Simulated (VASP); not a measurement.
# Li3Ga2: melt and quench, part 4 of 9

Wanted: a disordered model of Li3Ga2 and its electronic states. The start is a cell from a database of measured crystal structures.

VASP 6.6.1; PBEsol; plane waves and PAW (Ga, Li).

So far. Step 2 (Relax the host): The run ended after 6 ionic steps, 0.021 eV below its first step, once forces and stress met EDIFFG = -0.02.

## 4. Molecular dynamics, ensemble langevin, TEBEG 2500

File INCAR:

```
SYSTEM = Li3Ga2
PREC = Normal
ENCUT = 220
EDIFF = 1E-04
NELM = 120
ISMEAR = -1
SIGMA = 0.2154
LREAL = Auto
ALGO = VeryFast
GGA = PS
LWAVE = .FALSE.
LCHARG = .FALSE.
NCORE = 4
IBRION = 0
NSW = 180
POTIM = 1
TEBEG = 2500
TEEND = 300
ISYM = 0
ISIF = 2
NELMIN = 4
MAXMIX = 40
NBLOCK = 1
RANDOM_SEED = 927945 0 0
NWRITE = 1
MDALGO = 3
LANGEVIN_GAMMA = 10 10
```

File POSCAR:

```
Li3Ga2
   1.00000000000000
     4.4220494838000004    2.5530714599000000    9.4556652814000000
    -4.4220494838000004    2.5530714599000000    9.4556652814000000
     0.0000000000000000   -5.1061429197999999    9.4556652814000000
  Ga              Li
    16    24
Direct
     0.0939674009280311    0.0638817770128090    0.1720458216250943
     0.9265726154309419    0.2414437927767110    0.7109143034855329
     0.0147031303795859    0.6916527986931014    0.1153869548412436
     0.1019464778917280    0.5606762929817780    0.5461869150476798
     0.7094890780547463    0.9517125377162684    0.1286310602359698
     0.5074627803498656    0.0367452863661570    0.6741303699205581
     0.7266526021112714    0.5208237698477759    0.9863265999683272
     0.6216439472749262    0.6512843476077540    0.6141722657265817
     0.5218176327012403    0.3554795624267866    0.3144700519367307
     0.3063072183117937    0.5241410987815441    0.9280800124879141
     0.4154032168302089    0.8367912427570898    0.3921840359196799
     0.4159745867777062    0.7701285858345478    0.0642782492779321
     0.8643282235142491    0.4570219177586380    0.3505780934600635
     0.0565705740745647    0.2888945909239575    0.8512715192788312
     0.8634237404501389    0.9273644234711245    0.4770511923134523
     0.8775845490055463    0.9578669977068281    0.8327178306646001
     0.1894933005874844    0.0070615683979948    0.8584688610395887
     0.8307450761855546    0.2247786054818812    0.3632623940174564
     0.1615628191978255    0.6591749528314358    0.6821583856242655
     0.9491833942693677    0.5365116008124451    0.4374980334627294
     0.4493773963917059    0.0600435071608760    0.9806764081935452
     0.4256050026688303    0.0649399055998588    0.4299630273197301
     0.4112870842467738    0.7376073018716410    0.8637330448845273
     0.5269798649765197    0.3932879581204191    0.6550615613809325
     0.3092223029152260    0.3633482578615713    0.2194382456021429
     0.3354504647774552    0.2460270373124840    0.7702008498521093
     0.3958816116238412    0.5815691559066741    0.4023884979887632
     0.2081945087969320    0.8916811458647624    0.7442752345689019
     0.9148527973196255    0.6233498747545806    0.9655824658777321
     0.6359545630562505    0.4361992348282047    0.9127431419873308
     0.7788486568332356    0.8976509229011241    0.3091150149716514
     0.7693594023354593    0.8936455610176728    0.7446854672301155
     0.1769825820456538    0.2387389602742576    0.1767966748343985
     0.2753152035694069    0.3245902555984113    0.4789876950746869
     0.0712382990175136    0.7760823431376327    0.2517746548952906
     0.1700456890358552    0.8782618732336825    0.3466577775823673
     0.8369560378773089    0.1676961751704429    0.0544817006222392
     0.5892510461406417    0.3113308493580103    0.8548851902867910
     0.6134934330124213    0.6405915234655671    0.2059180501406185
     0.7375242630283770    0.6779163381505882    0.7155150217334596

 -0.74748347E-02 -0.22154881E-02  0.70675776E-04
 -0.13565466E-02 -0.86395994E-02 -0.35577326E-02
 -0.11467350E-01  0.22234635E-02 -0.53384549E-02
 -0.56002335E-02 -0.25623602E-02 -0.19462546E-02
  0.42146961E-02  0.14841620E-02 -0.17659385E-02
  0.35703768E-02 -0.19817887E-02 -0.47494780E-02
  0.16831466E-02  0.93846402E-02 -0.20951261E-03
 -0.13390288E-02  0.37480291E-02  0.41041624E-02
 -0.74508211E-03  0.10679572E-03 -0.19012417E-02
  0.12270578E-02  0.21738900E-02 -0.19675526E-02
  0.84312922E-02 -0.12800093E-02 -0.53864024E-02
  0.15274212E-01 -0.66072412E-02 -0.12782871E-02
 -0.12128369E-01 -0.16112091E-02  0.74070284E-02
  0.12865098E-02  0.37063502E-02 -0.17555060E-02
  0.21678337E-02 -0.26528840E-02  0.58875901E-02
 -0.75496468E-02  0.38522955E-02  0.68043561E-03
  0.13852902E-01  0.14691036E-01  0.13094106E-01
 -0.81130006E-03  0.27670199E-01  0.39390850E-02
  0.21328230E-01 -0.29146528E-02  0.21576596E-02
 -0.15471218E-01 -0.11640518E-01  0.37824753E-01
  0.34411007E-01 -0.29775637E-01  0.15413341E-01
  0.18694440E-02  0.38680460E-01  0.11706254E-01
 -0.11053880E-01 -0.57003312E-02  0.12652667E-01
  0.27405139E-01 -0.22365678E-01  0.30728606E-01
  0.27004391E-01  0.23226538E-01  0.33706883E-01
  0.61704278E-02 -0.85443004E-02 -0.27442504E-02
  0.72586849E-02  0.17534428E-02 -0.12840380E-01
  0.16713493E-01  0.13206927E-02  0.98608098E-02
 -0.14318767E-01 -0.20998735E-02  0.12613776E-01
 -0.16091467E-01 -0.26060215E-01 -0.49801093E-02
 -0.22875816E-01  0.11707435E-01 -0.67595822E-02
 -0.14618906E-02 -0.10798395E-01  0.87484517E-02
  0.17161512E-01 -0.25541448E-02 -0.21099256E-01
 -0.95546017E-02 -0.13426541E-01 -0.16964134E-01
  0.76643414E-02  0.15026513E-02  0.38753665E-02
  0.19212776E-01  0.37426375E-01 -0.11254101E-01
 -0.31176909E-02  0.23003903E-03 -0.77030874E-02
 -0.19118794E-01 -0.91309856E-02  0.30701111E-03
 -0.50821522E-02 -0.13361168E-01  0.94814827E-02
  0.16437528E-01  0.88262676E-02 -0.53302427E-02

           1
   1.00000000000000
  0.10000000E+01  0.00000000E+00  0.00000000E+00  0.00000000E+00
  0.92980086E-01  0.64584817E-01  0.17233757E+00
  0.92572981E+00  0.24090776E+00  0.71191689E+00
  0.13363477E-01  0.69290637E+00  0.11490846E+00
  0.10107738E+00  0.56107363E+00  0.54645285E+00
  0.71000027E+00  0.95127062E+00  0.12837503E+00
  0.50756968E+00  0.36044782E-01  0.67422169E+00
  0.72744817E+00  0.52123871E+00  0.98509394E+00
  0.62188190E+00  0.65182511E+00  0.61382760E+00
  0.52167334E+00  0.35550376E+00  0.31438909E+00
  0.30651851E+00  0.52407491E+00  0.92772683E+00
  0.41608310E+00  0.83556448E+00  0.39216127E+00
  0.41722525E+00  0.76792515E+00  0.65095839E-01
  0.86311281E+00  0.45854920E+00  0.35104957E+00
  0.56896108E-01  0.28892919E+00  0.85072573E+00
  0.86370323E+00  0.92715368E+00  0.47760511E+00
  0.87700638E+00  0.95899610E+00  0.83223886E+00
  0.19248028E+00  0.69158641E-02  0.85701237E+00
  0.83259854E+00  0.22681553E+00  0.35978859E+00
  0.16386019E+00  0.65664917E+00  0.68261499E+00
  0.94800757E+00  0.53883443E+00  0.44035125E+00
  0.45186782E+00  0.54752239E-01  0.98510732E+00
  0.42875415E+00  0.67666293E-01  0.42532551E+00
  0.41011114E+00  0.73893107E+00  0.86492332E+00
  0.52970176E+00  0.38981247E+00  0.65906491E+00
  0.31498017E+00  0.36299937E+00  0.21759399E+00
  0.33549363E+00  0.24467483E+00  0.77121967E+00
  0.39636416E+00  0.58041023E+00  0.40170691E+00
  0.21051813E+00  0.89022519E+00  0.74445042E+00
  0.91354136E+00  0.62527648E+00  0.96630129E+00
  0.63225831E+00  0.43614190E+00  0.91597005E+00
  0.77678808E+00  0.90076347E+00  0.30734818E+00
  0.76879758E+00  0.89341433E+00  0.74640373E+00
  0.17801250E+00  0.23588798E+00  0.17638635E+00
  0.27276035E+00  0.32419607E+00  0.48014266E+00
  0.72339614E-01  0.77545045E+00  0.25171508E+00
  0.17426457E+00  0.87813598E+00  0.34137459E+00
  0.83634699E+00  0.16779216E+00  0.54180115E-01
  0.58650403E+00  0.31290735E+00  0.85608817E+00
  0.61238081E+00  0.64062818E+00  0.20799675E+00
  0.73977113E+00  0.67644603E+00  0.71417475E+00
 -0.97720887E-03  0.66256848E-03  0.34241442E-03
 -0.84830703E-03 -0.53355355E-03  0.10056245E-02
 -0.13447231E-02  0.12518604E-02 -0.47171470E-03
 -0.86169778E-03  0.38591298E-03  0.26228928E-03
  0.52888229E-03 -0.44859182E-03 -0.25598962E-03
  0.99754508E-04 -0.69123867E-03  0.98881812E-04
  0.79353864E-03  0.42355220E-03 -0.12495382E-02
  0.24546235E-03  0.53883891E-03 -0.33618244E-03
 -0.16116216E-03  0.28522714E-04 -0.68544477E-04
  0.21451445E-03 -0.73108490E-04 -0.34396611E-03
  0.67667475E-03 -0.12248359E-02 -0.25570184E-04
  0.12548318E-02 -0.22101214E-02  0.81941549E-03
 -0.12081159E-02  0.15259657E-02  0.46774952E-03
  0.33707535E-03  0.20478417E-04 -0.54300187E-03
  0.27835129E-03 -0.20655503E-03  0.56240479E-03
 -0.58295482E-03  0.11268167E-02 -0.46930921E-03
  0.30052677E-02 -0.18824306E-03 -0.15068859E-02
  0.19326922E-02  0.19438054E-02 -0.34937452E-02
  0.22874670E-02 -0.25597418E-02  0.46970951E-03
 -0.12083595E-02  0.23421640E-02  0.28008093E-02
  0.24332984E-02 -0.52055697E-02  0.43661315E-02
  0.30939489E-02  0.28150819E-02 -0.46599168E-02
 -0.11963081E-02  0.13925680E-02  0.11317151E-02
  0.26943958E-02 -0.35266372E-02  0.41074654E-02
  0.57619510E-02 -0.38755709E-03 -0.18139656E-02
  0.12462880E-03 -0.15143933E-02  0.10420799E-02
  0.53369620E-03 -0.11276672E-02 -0.74797712E-03
  0.23548014E-02 -0.14316774E-02  0.25984168E-03
 -0.13424464E-02  0.19832704E-02  0.66340194E-03
 -0.36772125E-02 -0.11558948E-04  0.31685213E-02
 -0.20267204E-02  0.31629102E-02 -0.19490670E-02
 -0.49702102E-03 -0.22245328E-03  0.16044346E-02
  0.10406960E-02 -0.28745037E-02 -0.42071961E-03
 -0.24204220E-02 -0.28660374E-03  0.95240056E-03
  0.97492718E-03 -0.60051574E-03  0.11013858E-04
  0.40176508E-02  0.25722354E-03 -0.56475896E-02
 -0.56353819E-03  0.13106933E-03 -0.37881545E-03
 -0.28290265E-02  0.17214093E-02  0.11437702E-02
 -0.12059892E-02  0.22910621E-04  0.21246653E-02
  0.21788321E-02 -0.15694018E-02 -0.11879345E-02
  0.00000000E+00  0.00000000E+00  0.00000000E+00
  0.00000000E+00  0.00000000E+00  0.00000000E+00
  0.00000000E+00  0.00000000E+00  0.00000000E+00
  0.00000000E+00  0.00000000E+00  0.00000000E+00
  0.00000000E+00  0.00000000E+00  0.00000000E+00
  0.00000000E+00  0.00000000E+00  0.00000000E+00
  0.00000000E+00  0.00000000E+00  0.00000000E+00
  0.00000000E+00  0.00000000E+00  0.00000000E+00
  0.00000000E+00  0.00000000E+00  0.00000000E+00
  0.00000000E+00  0.00000000E+00  0.00000000E+00
  0.00000000E+00  0.00000000E+00  0.00000000E+00
  0.00000000E+00  0.00000000E+00  0.00000000E+00
  0.00000000E+00  0.00000000E+00  0.00000000E+00
  0.00000000E+00  0.00000000E+00  0.00000000E+00
  0.00000000E+00  0.00000000E+00  0.00000000E+00
  0.00000000E+00  0.00000000E+00  0.00000000E+00
  0.00000000E+00  0.00000000E+00  0.00000000E+00
  0.00000000E+00  0.00000000E+00  0.00000000E+00
  0.00000000E+00  0.00000000E+00  0.00000000E+00
  0.00000000E+00  0.00000000E+00  0.00000000E+00
  0.00000000E+00  0.00000000E+00  0.00000000E+00
  0.00000000E+00  0.00000000E+00  0.00000000E+00
  0.00000000E+00  0.00000000E+00  0.00000000E+00
  0.00000000E+00  0.00000000E+00  0.00000000E+00
  0.00000000E+00  0.00000000E+00  0.00000000E+00
  0.00000000E+00  0.00000000E+00  0.00000000E+00
  0.00000000E+00  0.00000000E+00  0.00000000E+00
  0.00000000E+00  0.00000000E+00  0.00000000E+00
  0.00000000E+00  0.00000000E+00  0.00000000E+00
  0.00000000E+00  0.00000000E+00  0.00000000E+00
  0.00000000E+00  0.00000000E+00  0.00000000E+00
  0.00000000E+00  0.00000000E+00  0.00000000E+00
  0.00000000E+00  0.00000000E+00  0.00000000E+00
  0.00000000E+00  0.00000000E+00  0.00000000E+00
  0.00000000E+00  0.00000000E+00  0.00000000E+00
  0.00000000E+00  0.00000000E+00  0.00000000E+00
  0.00000000E+00  0.00000000E+00  0.00000000E+00
  0.00000000E+00  0.00000000E+00  0.00000000E+00
  0.00000000E+00  0.00000000E+00  0.00000000E+00
  0.00000000E+00  0.00000000E+00  0.00000000E+00
```

File KPOINTS:

```
Automatic mesh
0
Gamma
2 2 2
0 0 0
```

PAW data sets: Ga and Li (PBE family, release 64).

Run with:

```console
mpirun -np 4 vasp_std
```

Log:

```text
[... set-up lines as in an earlier step ...]
 entering main loop
       N       E                     dE             d eps       ncg     rms          rms(c)
RMM:   1     0.163616067467E+03    0.16362E+03   -0.97514E+03   456   0.399E+02
RMM:   2    -0.360183439299E+02   -0.19963E+03   -0.19776E+03   456   0.892E+01
RMM:   3    -0.791870649740E+02   -0.43169E+02   -0.44002E+02   456   0.373E+01
RMM:   4    -0.924666754402E+02   -0.13280E+02   -0.10676E+02   456   0.230E+01
RMM:   5    -0.970223233776E+02   -0.45556E+01   -0.34455E+01   456   0.119E+01
RMM:   6    -0.987079831148E+02   -0.16857E+01   -0.13279E+01   456   0.722E+00
RMM:   7    -0.993799242036E+02   -0.67194E+00   -0.56615E+00   456   0.424E+00
RMM:   8    -0.996704275617E+02   -0.29050E+00   -0.25215E+00   456   0.270E+00
RMM:   9    -0.998641409886E+02   -0.19371E+00   -0.18031E+00  1035   0.165E+00
RMM:  10    -0.999013350199E+02   -0.37194E-01   -0.29132E-01  1042   0.620E-01
RMM:  11    -0.999062339861E+02   -0.48990E-02   -0.38706E-02  1027   0.256E-01
RMM:  12    -0.999067763449E+02   -0.54236E-03   -0.51123E-03   973   0.996E-02    0.108E+01
RMM:  13    -0.962034024746E+02    0.37034E+01   -0.65349E+00  1623   0.360E+00    0.575E+00
RMM:  14    -0.956641264150E+02    0.53928E+00   -0.55745E-01  1385   0.142E+00    0.280E+00
RMM:  15    -0.955299311628E+02    0.13420E+00   -0.19717E-01  1269   0.955E-01    0.571E-01
RMM:  16    -0.955229745535E+02    0.69566E-02   -0.99474E-03   971   0.245E-01    0.235E-01
RMM:  17    -0.955220609312E+02    0.91362E-03   -0.40519E-03   974   0.147E-01    0.919E-02
RMM:  18    -0.955221164161E+02   -0.55485E-04   -0.76827E-04   994   0.652E-02
      1 T=  2296. E= -.83648976E+02 F= -.95522116E+02 E0= -.94501734E+02  EK= 0.11873E+02 SP= 0.00E+00 SK= 0.00E+00
[... from here on, the cycles between the ionic steps are left out ...]
      2 T=  2388. E= -.83152420E+02 F= -.95499809E+02 E0= -.94479021E+02  EK= 0.12347E+02 SP= 0.00E+00 SK= 0.00E+00
      5 T=  2442. E= -.83070584E+02 F= -.95696971E+02 E0= -.94675569E+02  EK= 0.12626E+02 SP= 0.00E+00 SK= 0.00E+00
      9 T=  2605. E= -.82599600E+02 F= -.96068679E+02 E0= -.95049774E+02  EK= 0.13469E+02 SP= 0.00E+00 SK= 0.00E+00
     13 T=  2596. E= -.82302420E+02 F= -.95722331E+02 E0= -.94710951E+02  EK= 0.13420E+02 SP= 0.00E+00 SK= 0.00E+00
     17 T=  2456. E= -.82175291E+02 F= -.94871871E+02 E0= -.93868125E+02  EK= 0.12697E+02 SP= 0.00E+00 SK= 0.00E+00
     21 T=  2433. E= -.81343616E+02 F= -.93924171E+02 E0= -.92930346E+02  EK= 0.12581E+02 SP= 0.00E+00 SK= 0.00E+00
     25 T=  2329. E= -.81521234E+02 F= -.93562827E+02 E0= -.92582556E+02  EK= 0.12042E+02 SP= 0.00E+00 SK= 0.00E+00
     29 T=  2356. E= -.81560351E+02 F= -.93741464E+02 E0= -.92773422E+02  EK= 0.12181E+02 SP= 0.00E+00 SK= 0.00E+00
     33 T=  2271. E= -.82398192E+02 F= -.94142249E+02 E0= -.93183583E+02  EK= 0.11744E+02 SP= 0.00E+00 SK= 0.00E+00
     37 T=  2290. E= -.82627992E+02 F= -.94467494E+02 E0= -.93511741E+02  EK= 0.11840E+02 SP= 0.00E+00 SK= 0.00E+00
     41 T=  2356. E= -.82333586E+02 F= -.94515134E+02 E0= -.93557332E+02  EK= 0.12182E+02 SP= 0.00E+00 SK= 0.00E+00
     45 T=  2405. E= -.82140946E+02 F= -.94577050E+02 E0= -.93617118E+02  EK= 0.12436E+02 SP= 0.00E+00 SK= 0.00E+00
     49 T=  2456. E= -.81988979E+02 F= -.94689563E+02 E0= -.93729542E+02  EK= 0.12701E+02 SP= 0.00E+00 SK= 0.00E+00
     53 T=  2604. E= -.81383531E+02 F= -.94849634E+02 E0= -.93887398E+02  EK= 0.13466E+02 SP= 0.00E+00 SK= 0.00E+00
     57 T=  2671. E= -.81298270E+02 F= -.95110333E+02 E0= -.94141343E+02  EK= 0.13812E+02 SP= 0.00E+00 SK= 0.00E+00
     61 T=  2527. E= -.82450710E+02 F= -.95517279E+02 E0= -.94539685E+02  EK= 0.13067E+02 SP= 0.00E+00 SK= 0.00E+00
     65 T=  2468. E= -.83464465E+02 F= -.96226196E+02 E0= -.95247761E+02  EK= 0.12762E+02 SP= 0.00E+00 SK= 0.00E+00
     69 T=  2451. E= -.84241944E+02 F= -.96913450E+02 E0= -.95941474E+02  EK= 0.12672E+02 SP= 0.00E+00 SK= 0.00E+00
     73 T=  2492. E= -.84463595E+02 F= -.97349645E+02 E0= -.96381693E+02  EK= 0.12886E+02 SP= 0.00E+00 SK= 0.00E+00
     77 T=  2426. E= -.84858603E+02 F= -.97402870E+02 E0= -.96435590E+02  EK= 0.12544E+02 SP= 0.00E+00 SK= 0.00E+00
     81 T=  2400. E= -.84882789E+02 F= -.97290715E+02 E0= -.96321689E+02  EK= 0.12408E+02 SP= 0.00E+00 SK= 0.00E+00
     85 T=  2266. E= -.85452232E+02 F= -.97166475E+02 E0= -.96200282E+02  EK= 0.11714E+02 SP= 0.00E+00 SK= 0.00E+00
     89 T=  2106. E= -.86223852E+02 F= -.97110687E+02 E0= -.96148913E+02  EK= 0.10887E+02 SP= 0.00E+00 SK= 0.00E+00
     93 T=  1938. E= -.87193346E+02 F= -.97215153E+02 E0= -.96257306E+02  EK= 0.10022E+02 SP= 0.00E+00 SK= 0.00E+00
     97 T=  1927. E= -.87370752E+02 F= -.97336241E+02 E0= -.96379947E+02  EK= 0.99655E+01 SP= 0.00E+00 SK= 0.00E+00
    101 T=  1899. E= -.87613180E+02 F= -.97433376E+02 E0= -.96476873E+02  EK= 0.98202E+01 SP= 0.00E+00 SK= 0.00E+00
    105 T=  1841. E= -.87977356E+02 F= -.97495343E+02 E0= -.96536840E+02  EK= 0.95180E+01 SP= 0.00E+00 SK= 0.00E+00
    109 T=  1872. E= -.87828505E+02 F= -.97507085E+02 E0= -.96545834E+02  EK= 0.96786E+01 SP= 0.00E+00 SK= 0.00E+00
    113 T=  1899. E= -.87634734E+02 F= -.97454184E+02 E0= -.96491427E+02  EK= 0.98194E+01 SP= 0.00E+00 SK= 0.00E+00
    117 T=  1799. E= -.88167295E+02 F= -.97469086E+02 E0= -.96503955E+02  EK= 0.93018E+01 SP= 0.00E+00 SK= 0.00E+00
    121 T=  1688. E= -.88933062E+02 F= -.97660715E+02 E0= -.96694607E+02  EK= 0.87277E+01 SP= 0.00E+00 SK= 0.00E+00
    125 T=  1767. E= -.88885357E+02 F= -.98021490E+02 E0= -.97055808E+02  EK= 0.91361E+01 SP= 0.00E+00 SK= 0.00E+00
    129 T=  1808. E= -.89171789E+02 F= -.98519900E+02 E0= -.97553928E+02  EK= 0.93481E+01 SP= 0.00E+00 SK= 0.00E+00
    133 T=  1911. E= -.89061057E+02 F= -.98941604E+02 E0= -.97976230E+02  EK= 0.98805E+01 SP= 0.00E+00 SK= 0.00E+00
    137 T=  1807. E= -.89741464E+02 F= -.99084450E+02 E0= -.98119810E+02  EK= 0.93430E+01 SP= 0.00E+00 SK= 0.00E+00
    142 T=  1688. E= -.90142149E+02 F= -.98871106E+02 E0= -.97907604E+02  EK= 0.87290E+01 SP= 0.00E+00 SK= 0.00E+00
    146 T=  1547. E= -.90590906E+02 F= -.98591744E+02 E0= -.97626083E+02  EK= 0.80008E+01 SP= 0.00E+00 SK= 0.00E+00
    150 T=  1429. E= -.91161091E+02 F= -.98549716E+02 E0= -.97580432E+02  EK= 0.73886E+01 SP= 0.00E+00 SK= 0.00E+00
    154 T=  1556. E= -.90945950E+02 F= -.98989557E+02 E0= -.98019164E+02  EK= 0.80436E+01 SP= 0.00E+00 SK= 0.00E+00
    158 T=  1589. E= -.91505891E+02 F= -.99720088E+02 E0= -.98753721E+02  EK= 0.82142E+01 SP= 0.00E+00 SK= 0.00E+00
    162 T=  1621. E= -.92086784E+02 F= -.10046977E+03 E0= -.99510951E+02  EK= 0.83830E+01 SP= 0.00E+00 SK= 0.00E+00
    166 T=  1674. E= -.92359316E+02 F= -.10101634E+03 E0= -.10006876E+03  EK= 0.86570E+01 SP= 0.00E+00 SK= 0.00E+00
    170 T=  1657. E= -.92736869E+02 F= -.10130500E+03 E0= -.10036971E+03  EK= 0.85681E+01 SP= 0.00E+00 SK= 0.00E+00
    174 T=  1507. E= -.93611567E+02 F= -.10140369E+03 E0= -.10047912E+03  EK= 0.77921E+01 SP= 0.00E+00 SK= 0.00E+00
    178 T=  1415. E= -.94077937E+02 F= -.10139414E+03 E0= -.10047775E+03  EK= 0.73162E+01 SP= 0.00E+00 SK= 0.00E+00
    179 T=  1379. E= -.94254611E+02 F= -.10138223E+03 E0= -.10046749E+03  EK= 0.71276E+01 SP= 0.00E+00 SK= 0.00E+00
 bond charge predicted
 prediction of wavefunctions
       N       E                     dE             d eps       ncg     rms          rms(c)
RMM:   1    -0.101365661988E+03    0.16571E-01   -0.51046E-03   912   0.221E-01    0.165E-02
RMM:   2    -0.101365703013E+03   -0.41025E-04   -0.64804E-04   893   0.905E-02    0.761E-03
RMM:   3    -0.101365714333E+03   -0.11320E-04   -0.14661E-04   601   0.354E-02    0.397E-03
RMM:   4    -0.101365716034E+03   -0.17014E-05   -0.26525E-05   542   0.189E-02
    180 T=  1324. E= -.94517741E+02 F= -.10136572E+03 E0= -.10045245E+03  EK= 0.68480E+01 SP= 0.00E+00 SK= 0.00E+00
 bond charge predicted
 prediction of wavefunctions
 wavefunctions rotated
```

The job ended after 13 min (4 MPI ranks of AMD EPYC 9R45, shared host; peak memory 0.67 GiB).

## Rerun: the k mesh of a metal's dynamics

The dynamics in step 4 has a 2×2×2 mesh on 40 atoms. A supercell needs fewer k points than a small cell, but a metal's forces depend on its Fermi surface, which so few points may not resolve. VASP doesn't warn of that. Single points on the positions of the run's POSCAR and of its CONTCAR, with a tighter EDIFF, measure it:

| k mesh | r.m.s. force error at CONTCAR (meV/Å) | energy at CONTCAR less that at POSCAR (meV/atom) | wall time |
| --- | --- | --- | --- |
| 2×2×2 | 32.9 | -143.9 | 70 s on 4 ranks, 2 runs |
| 3×3×3 | 7.6 | -139.7 | 2 min on 4 ranks, 2 runs |
| 4×4×4 | 2.3 | -139.4 | 6.5 min on 4 ranks, 2 runs |
| 5×5×5 | 0.4 | -139.4 | 8.5 min on 4 ranks, 2 runs |
| 6×6×6 | reference | -139.4 | 17 min on 4 ranks, 2 runs |

On the first mesh the force components are off by 33 meV/Å (5.4 % of the r.m.s. force), and the energy difference by 4.5 meV/atom. On 4×4×4 those errors are 2.3 meV/Å (0.39 % of the r.m.s. force) and 0.0 meV/atom.

Below, "first run" is the dynamics in step 4. The rerun repeats the dynamics from the same start on the 4×4×4 mesh. Changes from the first run's INCAR to the rerun's:

```diff
+KPAR = 4
```

The rerun's KPOINTS:

```
Automatic mesh
0
Gamma
4 4 4
0 0 0
```

KPAR sets how the ranks divide the work, and VASP may round the number of bands up to suit it. The runs side by side (means are over each run's second half):

| run | k mesh | mean temperature (K) | mean potential energy above the first step (meV/atom) | wall time |
| --- | --- | --- | --- | --- |
| first run | 2×2×2 | 1720 | -83.1 | 13 min on 4 ranks |
| the same again | 2×2×2 | 1720 | -83.1 | 25 min on 4 ranks |
| rerun | 4×4×4 | 1713 | -81.2 | 26 min on 16 ranks |

The first run was on 4 MPI ranks of AMD EPYC 9R45 (Zen 5), shared host. The later ones used another build of VASP 6.6.1, on AMD EPYC (Zen 3 and Zen 4) in virtual machines on shared hosts, so their times compare only roughly.

The mean temperature goes from 1720 to 1713 K and the mean potential energy above the first step goes from -83.1 to -81.2 meV/atom. Values from runs this short scatter by chance, so the single points are the cleaner test. An error of the size that they show can bias averages and structure, though runs this short can't measure by how much. Later steps weren't repeated from the new trajectory.

(Part 4 of 9 ends here.)

[Lines on the potential files, build, host, timing and source positions are cut from VASP's logs without a mark.]

[Logs are printed without paths, hosts, clocks, repeated set-up lines and the standing remarks that a program may print on its own settings, such as how far it seeks lower states.]

[Hosts, paths, dates, database ids (printed as entryN), source tags and the programs' standing remarks are cut or masked in the printed files.]

[Runs that stopped without an error message from VASP are left out.]
